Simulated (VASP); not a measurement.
## What goes wrong when the modes of CuI (Marshite) are computed with a bad input

Aim: see how common mistakes in a phonon run show up, on CuI (Marshite). The starting structure is a measured crystal structure from the Crystallography Open Database.

Calculated with VASP 6.6.1; Kohn-Sham DFT with plane waves and PAW; LDA.

The database entry behind the starting cell differs from later determinations by our own check (about 0.15 % long (mineral sample)), so it need not match the best structure at ambient conditions.

## (1) Starting point

It takes space group F-43m (No. 216, cubic). The conventional cell has a = 6.063 Å, b = 6.063 Å, c = 6.063 Å, α = 90.00°, β = 90.00°, γ = 90.00°. I has 4 Cu at 2.63 Å nearest. Nearest to Cu lie 4 I at 2.63 Å. Farther neighbours and most contacts between anions are not listed.

Coordinates:

```
I Cu
1.0
     0.00000    3.03150    3.03150
     3.03150    0.00000    3.03150
     3.03150    3.03150    0.00000
I Cu
1 1
Direct
  0.00000 0.00000 0.00000
  0.75000 0.75000 0.75000
```

## (2) Reference modes

The cell comes from a relaxation at this level, not shown (50.36 Å³).

File INCAR:

```
SYSTEM = CuI
PREC = Accurate
ENCUT = 450
EDIFF = 1E-08
NELM = 100
ISMEAR = 0
SIGMA = 0.03
LREAL = .FALSE.
ALGO = Normal
GGA = CA
NBANDS = 15
LORBIT = 11
LWAVE = .FALSE.
LCHARG = .FALSE.
KPAR = 2
IBRION = 8
LEPSILON = .TRUE.
ISIF = 2
```

File POSCAR:

```
CuI
1.0
    0.0000000000      2.9309762125      2.9309762125
    2.9309762125      0.0000000000      2.9309762125
    2.9309762125      2.9309762125      0.0000000000
I Cu
1 1
Direct
    0.0000000000      0.0000000000      0.0000000000
    0.7500000000      0.7500000000      0.7500000000
```

File KPOINTS:

```
Automatic mesh
0
Gamma
6 6 6
0 0 0
```

PAW data sets: I and Cu (LDA family, release 64).

On the command line:

```console
$ mpirun -np 2 vasp_std
```

The log of the run:

```text
[banner, memory and clock lines left out]
running    2 mpi-ranks, on    1 nodes
 distrk:  each k-point on    1 cores,    2 groups
 distr:  one band on    1 cores,    1 groups

 POSCAR found type information on POSCAR I Cu
 POSCAR found :  2 types and       2 ions
 LDA part: xc-table for (Slater(with rela. corr.)+CA(PZ))
 , standard interpolation
 POSCAR, INCAR and KPOINTS ok, starting setup
 FFT: planning ... GRIDC
 FFT: planning ... GRID_SOFT
 FFT: planning ... GRID
 WAVECAR not read
 entering main loop
       N       E                     dE             d eps       ncg     rms          rms(c)
DAV:   1     0.900914269847E+02    0.90091E+02   -0.69050E+03   480   0.116E+03
DAV:   2    -0.109425909121E+01   -0.91186E+02   -0.83469E+02   508   0.232E+02
DAV:   3    -0.714880714765E+01   -0.60545E+01   -0.59678E+01   628   0.635E+01
DAV:   4    -0.731610973986E+01   -0.16730E+00   -0.16722E+00   565   0.102E+01
DAV:   5    -0.732498509831E+01   -0.88754E-02   -0.88751E-02   740   0.264E+00    0.642E+00
DAV:   6    -0.721672816135E+01    0.10826E+00   -0.39894E+00   487   0.593E+01    0.404E+00
DAV:   7    -0.699978341063E+01    0.21694E+00   -0.95836E-01   536   0.359E+01    0.199E+00
DAV:   8    -0.699661671725E+01    0.31667E-02   -0.54960E-02   768   0.380E+00    0.536E-01
DAV:   9    -0.699257389552E+01    0.40428E-02   -0.11328E-02   627   0.339E+00    0.268E-01
DAV:  10    -0.699259894592E+01   -0.25050E-04   -0.65566E-04   599   0.176E-01    0.189E-01
DAV:  11    -0.699242544579E+01    0.17350E-03   -0.90849E-04   606   0.107E+00    0.412E-02
DAV:  12    -0.699242752694E+01   -0.20812E-05   -0.11506E-04   716   0.150E-01    0.436E-02
DAV:  13    -0.699242670742E+01    0.81952E-06   -0.29488E-06   613   0.119E-02    0.193E-02
DAV:  14    -0.699242559666E+01    0.11108E-05   -0.14945E-06   754   0.341E-02    0.813E-03
DAV:  15    -0.699242542375E+01    0.17292E-06   -0.77311E-07   762   0.224E-02    0.544E-03
DAV:  16    -0.699242540996E+01    0.13789E-07   -0.15268E-07   652   0.124E-02    0.107E-03
DAV:  17    -0.699242540430E+01    0.56541E-08   -0.23958E-08   479   0.403E-03
   1 F= -.69924254E+01 E0= -.69924254E+01  d E =-.112123E-23
 Linear response reoptimize wavefunctions to high precision
DAV:   1    -0.699242540349E+01    0.81377E-09   -0.60994E-09   668   0.175E-03
DAV:   2    -0.699242540355E+01   -0.59345E-10   -0.53206E-10   331   0.151E-04
 Linear response G [H, r] |phi>, progress :
  Direction:   1
       N       E                     dE             d eps       ncg     rms
RMM:   1    -0.631813857024E+02   -0.63181E+02    0.68798E+01   699   0.216E+02
RMM:   2    -0.630508942694E+02    0.13049E+00   -0.10590E+01   737   0.521E+01
RMM:   3    -0.652994076718E+02   -0.22485E+01   -0.80273E+00   839   0.196E+01
RMM:   4    -0.654999750457E+02   -0.20057E+00   -0.79708E-01   867   0.554E+00
RMM:   5    -0.655127708747E+02   -0.12796E-01   -0.47411E-02   848   0.153E+00
RMM:   6    -0.655135208411E+02   -0.74997E-03   -0.43487E-03   873   0.478E-01
RMM:   7    -0.655136376063E+02   -0.11677E-03   -0.49315E-04   860   0.157E-01
RMM:   8    -0.655136610676E+02   -0.23461E-04    0.13602E-04   845   0.389E-02
RMM:   9    -0.655136775186E+02   -0.16451E-04    0.10256E-05   868   0.125E-02
RMM:  10    -0.655136749853E+02    0.25333E-05    0.40435E-05   854   0.412E-03
RMM:  11    -0.655136780240E+02   -0.30387E-05    0.10736E-05   851   0.161E-03
RMM:  12    -0.655136766270E+02    0.13970E-05    0.24779E-05   734   0.815E-04
RMM:  13    -0.655136778971E+02   -0.12702E-05    0.12078E-05   627   0.562E-04
RMM:  14    -0.655136772107E+02    0.68637E-06    0.18960E-05   535   0.527E-04
RMM:  15    -0.655136774402E+02   -0.22950E-06    0.16669E-05   488   0.514E-04
RMM:  16    -0.655136754804E+02    0.19599E-05    0.36270E-05   458   0.538E-04
 Linear response G [H, r] |phi>, progress :
  Direction:   2
       N       E                     dE             d eps       ncg     rms
RMM:   1    -0.616434358714E+02   -0.61643E+02    0.63079E+01   707   0.217E+02
RMM:   2    -0.646828787731E+02   -0.30394E+01   -0.93377E+00   740   0.503E+01
RMM:   3    -0.669224615055E+02   -0.22396E+01   -0.78646E+00   831   0.193E+01
RMM:   4    -0.671267375569E+02   -0.20428E+00   -0.83303E-01   868   0.554E+00
RMM:   5    -0.671385555566E+02   -0.11818E-01   -0.42235E-02   850   0.150E+00
RMM:   6    -0.671393337333E+02   -0.77818E-03   -0.48003E-03   876   0.488E-01
RMM:   7    -0.671394553826E+02   -0.12165E-03   -0.49237E-04   851   0.158E-01
RMM:   8    -0.671394768361E+02   -0.21453E-04    0.96598E-05   852   0.396E-02
RMM:   9    -0.671394911578E+02   -0.14322E-04   -0.38888E-06   868   0.121E-02
RMM:  10    -0.671394990712E+02   -0.79133E-05   -0.78242E-05   848   0.398E-03
RMM:  11    -0.671394909986E+02    0.80725E-05    0.30928E-06   858   0.164E-03
RMM:  12    -0.671394952225E+02   -0.42239E-05   -0.39093E-05   741   0.970E-04
RMM:  13    -0.671394930740E+02    0.21485E-05   -0.17598E-05   640   0.712E-04
RMM:  14    -0.671394953625E+02   -0.22885E-05   -0.40471E-05   551   0.690E-04
RMM:  15    -0.671394934437E+02    0.19187E-05   -0.21282E-05   493   0.642E-04
RMM:  16    -0.671394962343E+02   -0.27906E-05   -0.49189E-05   464   0.679E-04
 Linear response G [H, r] |phi>, progress :
  Direction:   3
       N       E                     dE             d eps       ncg     rms
[...]
dielectric tensor                  component  1 :     7.589     1.697     0.607
 Linear response to external field, progress :
  Direction:   2
       N       E                     dE             d eps       ncg     rms          rms(c)
RMM:   1    -0.455572712010E+00   -0.45557E+00    0.10288E-01  1937   0.194E+01
RMM:   2    -0.950691218587E+00   -0.49512E+00    0.74910E-02  2168   0.261E+00    0.133E+00
RMM:   3    -0.930612185171E+00    0.20079E-01    0.20893E-02  2163   0.157E+00    0.798E-01
RMM:   4    -0.948643721047E+00   -0.18032E-01   -0.31858E-02  2269   0.131E+00    0.148E-01
RMM:   5    -0.953485191413E+00   -0.48415E-02   -0.52448E-03  2314   0.454E-01    0.601E-02
RMM:   6    -0.956514180830E+00   -0.30290E-02   -0.51320E-04  2301   0.170E-01    0.231E-02
RMM:   7    -0.956550553443E+00   -0.36373E-04   -0.32807E-05  2178   0.758E-02    0.196E-02
RMM:   8    -0.956578926450E+00   -0.28373E-04   -0.20730E-05  2260   0.361E-02    0.106E-02
RMM:   9    -0.956691690497E+00   -0.11276E-03   -0.21730E-06  2461   0.139E-02    0.329E-03
RMM:  10    -0.956689592751E+00    0.20977E-05   -0.71386E-07  2423   0.462E-03    0.159E-03
RMM:  11    -0.956688005106E+00    0.15876E-05   -0.34860E-07  2455   0.172E-03    0.448E-04
RMM:  12    -0.956690424223E+00   -0.24191E-05    0.16451E-07  2439   0.682E-04    0.637E-05
RMM:  13    -0.956689429416E+00    0.99481E-06    0.18257E-08  2341   0.259E-04    0.693E-05
RMM:  14    -0.956689841878E+00   -0.41246E-06    0.20478E-08  1764   0.112E-04    0.772E-06
 change of polarisation eV/A/(eV/A) component  2 :     0.472     1.834     0.139
 dielectric tensor                  component  2 :     1.697     7.589     0.500
 Linear response to external field, progress :
  Direction:   3
       N       E                     dE             d eps       ncg     rms          rms(c)
RMM:   1    -0.455555670383E+00   -0.45556E+00    0.10305E-01  1937   0.194E+01
RMM:   2    -0.950630466795E+00   -0.49507E+00    0.75566E-02  2169   0.261E+00    0.133E+00
RMM:   3    -0.930643864160E+00    0.19987E-01    0.20712E-02  2164   0.157E+00    0.798E-01
RMM:   4    -0.948680610363E+00   -0.18037E-01   -0.32070E-02  2271   0.131E+00    0.148E-01
RMM:   5    -0.953465221446E+00   -0.47846E-02   -0.52583E-03  2312   0.454E-01    0.604E-02
RMM:   6    -0.956505118818E+00   -0.30399E-02   -0.48916E-04  2294   0.171E-01    0.231E-02
RMM:   7    -0.956554317751E+00   -0.49199E-04   -0.62214E-05  2184   0.768E-02    0.197E-02
RMM:   8    -0.956577317532E+00   -0.23000E-04   -0.20447E-05  2261   0.360E-02    0.107E-02
RMM:   9    -0.956690943125E+00   -0.11363E-03   -0.93346E-07  2457   0.138E-02    0.318E-03
RMM:  10    -0.956689476059E+00    0.14671E-05   -0.59655E-07  2416   0.463E-03    0.155E-03
RMM:  11    -0.956688231823E+00    0.12442E-05   -0.20027E-07  2454   0.173E-03    0.444E-04
RMM:  12    -0.956690644866E+00   -0.24130E-05   -0.84924E-08  2436   0.686E-04    0.719E-05
RMM:  13    -0.956689476384E+00    0.11685E-05   -0.79248E-10  2365   0.265E-04    0.761E-05
RMM:  14    -0.956689623641E+00   -0.14726E-06   -0.27718E-08  1803   0.114E-04    0.107E-05
RMM:  15    -0.956689474773E+00    0.14887E-06    0.33638E-08  1425   0.695E-05    0.116E-05
RMM:  16    -0.956689586324E+00   -0.11155E-06   -0.46876E-08  1166   0.564E-05    0.845E-07
 change of polarisation eV/A/(eV/A) component  3 :     0.358     0.284     1.834
 dielectric tensor                  component  3 :     1.285     1.020     7.589
 Linear response DOF=           2
 Linear response progress:
  Degree of freedom:   1/  2
       N       E                     dE             d eps       ncg     rms          rms(c)
RMM:   1    -0.760618377717E-01   -0.76062E-01    0.91023E-02  3033   0.240E+00
RMM:   2    -0.771949169946E-01   -0.11331E-02   -0.68051E-03  2167   0.100E+00    0.109E-01
RMM:   3    -0.778860426031E-01   -0.69113E-03   -0.24691E-03  2424   0.340E-01    0.479E-02
RMM:   4    -0.779402285245E-01   -0.54186E-04   -0.22362E-04  2484   0.100E-01    0.463E-02
RMM:   5    -0.779854562490E-01   -0.45228E-04   -0.26984E-05  2366   0.364E-02    0.370E-03
RMM:   6    -0.779731147745E-01    0.12341E-04   -0.29669E-06  2410   0.111E-02    0.131E-03
RMM:   7    -0.779616631635E-01    0.11452E-04   -0.18525E-07  2397   0.452E-03    0.743E-04
RMM:   8    -0.779587925506E-01    0.28706E-05   -0.19251E-07  2273   0.227E-03    0.673E-04
RMM:   9    -0.779578695932E-01    0.92296E-06   -0.21741E-08  2597   0.956E-04    0.594E-04
RMM:  10    -0.779580739632E-01   -0.20437E-06   -0.21909E-08  2464   0.269E-04    0.218E-04
RMM:  11    -0.779575687270E-01    0.50524E-06   -0.31089E-09  2500   0.141E-04    0.118E-04
RMM:  12    -0.779575303860E-01    0.38341E-07    0.93002E-09  2519   0.656E-05    0.610E-05
RMM:  13    -0.779574722415E-01    0.58145E-07    0.10034E-08  2420   0.472E-05    0.362E-06
RMM:  14    -0.779574525661E-01    0.19675E-07    0.70882E-09  2584   0.367E-05    0.179E-06
RMM:  15    -0.779574505550E-01    0.20111E-08    0.86970E-09  2415   0.310E-05    0.772E-07
 first order change of Fermi-energy   0.39064E-03
 force on displaced ion       1 direction 1 :  -3.775  -0.000  -0.000
 Born effective charge ion    1 direction 1 :  -1.142   0.000   0.000
 Linear response progress:
  Degree of freedom:   2/  2
       N       E                     dE             d eps       ncg     rms          rms(c)
RMM:   1    -0.246895738973E+00   -0.24690E+00   -0.12749E-01  1957   0.512E+00
RMM:   2    -0.246967723702E+00   -0.71985E-04   -0.84622E-03  1910   0.109E+00    0.854E-02
RMM:   3    -0.247322596134E+00   -0.35487E-03   -0.10747E-03  2165   0.263E-01    0.518E-02
RMM:   4    -0.247657849406E+00   -0.33525E-03   -0.10286E-04  2276   0.797E-02    0.536E-03
RMM:   5    -0.247643292620E+00    0.14557E-04   -0.60796E-06  2306   0.193E-02    0.398E-03
RMM:   6    -0.247637507201E+00    0.57854E-05   -0.63412E-07  2359   0.731E-03    0.183E-03
RMM:   7    -0.247644099028E+00   -0.65918E-05   -0.16359E-07  2366   0.317E-03    0.110E-03
RMM:   8    -0.247642201566E+00    0.18975E-05   -0.26026E-08  2228   0.119E-03    0.340E-04
RMM:   9    -0.247641640823E+00    0.56074E-06   -0.25883E-09  2238   0.516E-04    0.156E-04
RMM:  10    -0.247641634558E+00    0.62652E-08   -0.33458E-09  2410   0.188E-04    0.389E-05
 first order change of Fermi-energy   0.77563E-05
 force on displaced ion       2 direction 1 :  -3.820  -0.000  -0.000
 Born effective charge ion    2 direction 1 :   1.024   0.000   0.000
 Born effective charges drift removed
 Linear response finished
```

Wall time 3.3 min (2 MPI ranks of AMD EPYC 7R43, shared host); peak memory 0.37 GiB; 6.6 min of CPU time.

The logs omit lines about the potential files and the build; timing stands in the text.

From OUTCAR (step 2):

```text
ion  position               nearest neighbor table
   1  0.000  0.000  0.000-   2 2.54   2 2.54   2 2.54   2 2.54
   2  0.750  0.750  0.750-   1 2.54   1 2.54   1 2.54   1 2.54

  LATTYP: Found a face centered cubic cell.
 ALAT       =     5.8619524250

 Subroutine GETGRP returns: Found 24 space group operations
 (whereof 24 operations were pure point group operations)

The static configuration has the point symmetry T_d .

 Found     16 irreducible k-points:

   k-points           NKPTS =     16   k-points in BZ     NKDIM =     16   number of bands    NBANDS=     15

   dimension x,y,z NGX =    30 NGY =   30 NGZ =   30
   dimension x,y,z NGXF=    60 NGYF=   60 NGZF=   60

   ENCUT  =  450.0 eV  33.07 Ry    5.75 a.u.   7.17  7.17  7.17*2*pi/ulx,y,z

   NELECT =      18.0000    total number of electrons

 k-points in reciprocal lattice and weights: Automatic mesh
   0.00000000  0.00000000  0.00000000       0.005
   0.16666667  0.00000000  0.00000000       0.037
   0.33333333  0.00000000  0.00000000       0.037
   0.50000000  0.00000000  0.00000000       0.019
   0.16666667  0.16666667  0.00000000       0.028
   0.33333333  0.16666667  0.00000000       0.111
   0.50000000  0.16666667  0.00000000       0.111
  -0.33333333  0.16666667  0.00000000       0.111
  -0.16666667  0.16666667  0.00000000       0.056
[...]
-0.33333333  0.33333333  0.16666667       0.111
  -0.33333333  0.50000000  0.16666667       0.056

 average (electrostatic) potential at core
       1 -92.0926       2 -66.0748

  Total       -0.0044947     -0.0044947     -0.0044947      0.0000000      0.0000000      0.0000000
  in kB       -0.1430014     -0.1430014     -0.1430014      0.0000000      0.0000000      0.0000000
  external PRESSURE =      -0.1430014 kB  Pullay stress =       0.0000000 kB

  energy-cutoff  :      450.00
  volume of cell :       50.36
      direct lattice vectors                 reciprocal lattice vectors
     0.000000000  2.930976213  2.930976213    -0.170591627  0.170591627  0.170591627
     2.930976213  0.000000000  2.930976213     0.170591627 -0.170591627  0.170591627
     2.930976213  2.930976213  0.000000000     0.170591627  0.170591627 -0.170591627

 POSITION                                       TOTAL-FORCE (eV/Angst)
 -----------------------------------------------------------------------------------
      0.00000      0.00000      0.00000         0.000000      0.000000      0.000000
      4.39646      4.39646      4.39646        -0.000000     -0.000000     -0.000000
 -----------------------------------------------------------------------------------
    total drift:                               -0.000000     -0.000000     -0.000000

 MACROSCOPIC STATIC DIELECTRIC TENSOR (including local field effects in DFT)
 ------------------------------------------------------
           7.589111     0.000000     0.000000
           0.000000     7.589111     0.000000
          -0.000000     0.000000     7.589111
 ------------------------------------------------------

 PIEZOELECTRIC TENSOR (including local field effects)  for field in x, y, z        (C/m^2)
          XX          YY          ZZ          XY          YZ          ZX
  --------------------------------------------------------------------------------
  x     0.00000    -0.00000    -0.00000     0.00000    -0.34066     0.00000
  y     0.00000    -0.00000     0.00000     0.00000     0.00000    -0.34066
  z     0.00000     0.00000     0.00000    -0.34066     0.00000     0.00000

 BORN EFFECTIVE CHARGES (including local field effects) (in |e|, cummulative output)
 ---------------------------------------------------------------------------------
 ion    1
    1    -1.08373    -0.00000    -0.00000
    2     0.00000    -1.08373    -0.00000
    3     0.00000     0.00000    -1.08373
 ion    2
    1     1.08373     0.00000     0.00000
    2    -0.00000     1.08373     0.00000
    3    -0.00000    -0.00000     1.08373

 Eigenvectors and eigenvalues of the dynamical matrix
 ----------------------------------------------------

   1 f  =    4.686565 THz    29.446556 2PiTHz  156.326978 cm-1    19.382066 meV
             X         Y         Z           dx          dy          dz
      0.000000  0.000000  0.000000    -0.575331    0.000000    0.000000
      4.396464  4.396464  4.396464     0.817920    0.000000    0.000000

   2 f  =    4.686565 THz    29.446556 2PiTHz  156.326978 cm-1    19.382066 meV
             X         Y         Z           dx          dy          dz
      0.000000  0.000000  0.000000     0.000000    0.000000   -0.575331
      4.396464  4.396464  4.396464     0.000000    0.000000    0.817920

   3 f  =    4.686565 THz    29.446556 2PiTHz  156.326978 cm-1    19.382066 meV
             X         Y         Z           dx          dy          dz
      0.000000  0.000000  0.000000     0.000000   -0.575331   -0.000000
      4.396464  4.396464  4.396464     0.000000    0.817920   -0.000000

   4 f/i=    0.013214 THz     0.083025 2PiTHz    0.440764 cm-1     0.054648 meV
             X         Y         Z           dx          dy          dz
      0.000000  0.000000  0.000000     0.000000    0.806179   -0.138089
      4.396464  4.396464  4.396464     0.000000    0.567073   -0.097133

   5 f/i=    0.013214 THz     0.083025 2PiTHz    0.440764 cm-1     0.054648 meV
             X         Y         Z           dx          dy          dz
      0.000000  0.000000  0.000000    -0.817920    0.000000    0.000000
      4.396464  4.396464  4.396464    -0.575331    0.000000    0.000000

   6 f/i=    0.013214 THz     0.083025 2PiTHz    0.440764 cm-1     0.054648 meV
             X         Y         Z           dx          dy          dz
      0.000000  0.000000  0.000000     0.000000    0.138089    0.806179
      4.396464  4.396464  4.396464     0.000000    0.097133    0.567073

 MACROSCOPIC STATIC DIELECTRIC TENSOR IONIC CONTRIBUTION
 ------------------------------------------------------
           1.111242    -0.000000     0.000000
          -0.000000     1.111242    -0.000000
           0.000000    -0.000000     1.111242
 ------------------------------------------------------

 ELASTIC MODULI CONTR FROM IONIC RELAXATION (kBar)
 Direction    XX          YY          ZZ          XY          YZ          ZX
 --------------------------------------------------------------------------------
 XX          -0.0000      0.0000      0.0000      0.0000      0.0000      0.0000
 YY           0.0000     -0.0000      0.0000      0.0000      0.0000      0.0000
 ZZ           0.0000      0.0000     -0.0000      0.0000      0.0000      0.0000
 XY           0.0000      0.0000      0.0000   -213.7796      0.0000      0.0000
 YZ           0.0000      0.0000      0.0000      0.0000   -213.7796      0.0000
 ZX           0.0000      0.0000      0.0000      0.0000      0.0000   -213.7796
 --------------------------------------------------------------------------------

 PIEZOELECTRIC TENSOR IONIC CONTR  for field in x, y, z        (C/m^2)
          XX          YY          ZZ          XY          YZ          ZX
  --------------------------------------------------------------------------------
  x    -0.00000    -0.00000    -0.00000     0.00000     0.45863     0.00000
  y     0.00000    -0.00000    -0.00000     0.00000    -0.00000     0.45863
  z     0.00000     0.00000    -0.00000     0.45863    -0.00000    -0.00000
```

Energies printed during the response cycles are not total energies of the cell.

Reference: the zone-centre mode is T2 156.3 cm⁻¹.

## Going back: too coarse a k mesh for the dielectric tensor

The dielectric tensor of the phonon run in step 2 comes from a 6×6×6 mesh. It converges far more slowly with the k mesh than the energy does, because the transitions with the least energy weigh most and often lie in a small part of the zone. VASP doesn't warn of that, so only denser meshes can show it.

The rerun has a denser mesh (without the modes, to save time). It turns LASPH on too, which matters little in the LDA. Changes to INCAR:

```diff
-IBRION = 8
+LASPH = .TRUE.
```

KPOINTS:

```
Automatic mesh
0
Gamma
18 18 18
0 0 0
```

VASP rounds the bands to 16 for these ranks. The runs side by side:

| run | k mesh | ε∞ xx | Born charge xx of the first I (e) | Born charge xx of the first Cu (e) | wall time |
| --- | --- | --- | --- | --- | --- |
| first run | 6×6×6 | 7.589 | -1.084 | 1.084 | 3.3 min |
| the same again | 6×6×6 | 7.589 | -1.084 | 1.084 | 48 s |
| test | 9×9×9 | 6.862 | -0.971 | 0.971 | 66 s |
| test | 12×12×12 | 6.748 | -0.958 | 0.958 | 1.9 min |
| rerun | 18×18×18 | 6.720 | -0.956 | 0.956 | 5.2 min |

The last two rows agree within 0.028 in ε∞ and 0.003 e, so these results are converged in this setting to about that. The first run was on 2 MPI ranks of AMD EPYC 7R43 (Zen 3), shared host. The new runs used another build of VASP 6.6.1, on 16 MPI ranks of AMD EPYC (Zen 4) in a virtual machine, shared host.

ε∞ xx goes from 7.589 to 6.720 (-11.5 %), the Born charge xx of the first I goes from -1.084 to -0.956 e (-11.8 %) and the Born charge xx of the first Cu goes from 1.084 to 0.956 e (-11.8 %). The new values replace the first ones. The other numbers above are still those of the first settings.

(Continued in part 2 of 2.)

[Lines on the potential files, build, host, timing and source positions are cut from VASP's logs without a mark.]

[Logs are printed without paths, hosts, clocks, repeated set-up lines and the standing remarks that a program may print on its own settings, such as how far it seeks lower states.]

[Hosts, paths, dates, database ids (printed as entryN), source tags and the programs' standing remarks are cut or masked in the printed files.]
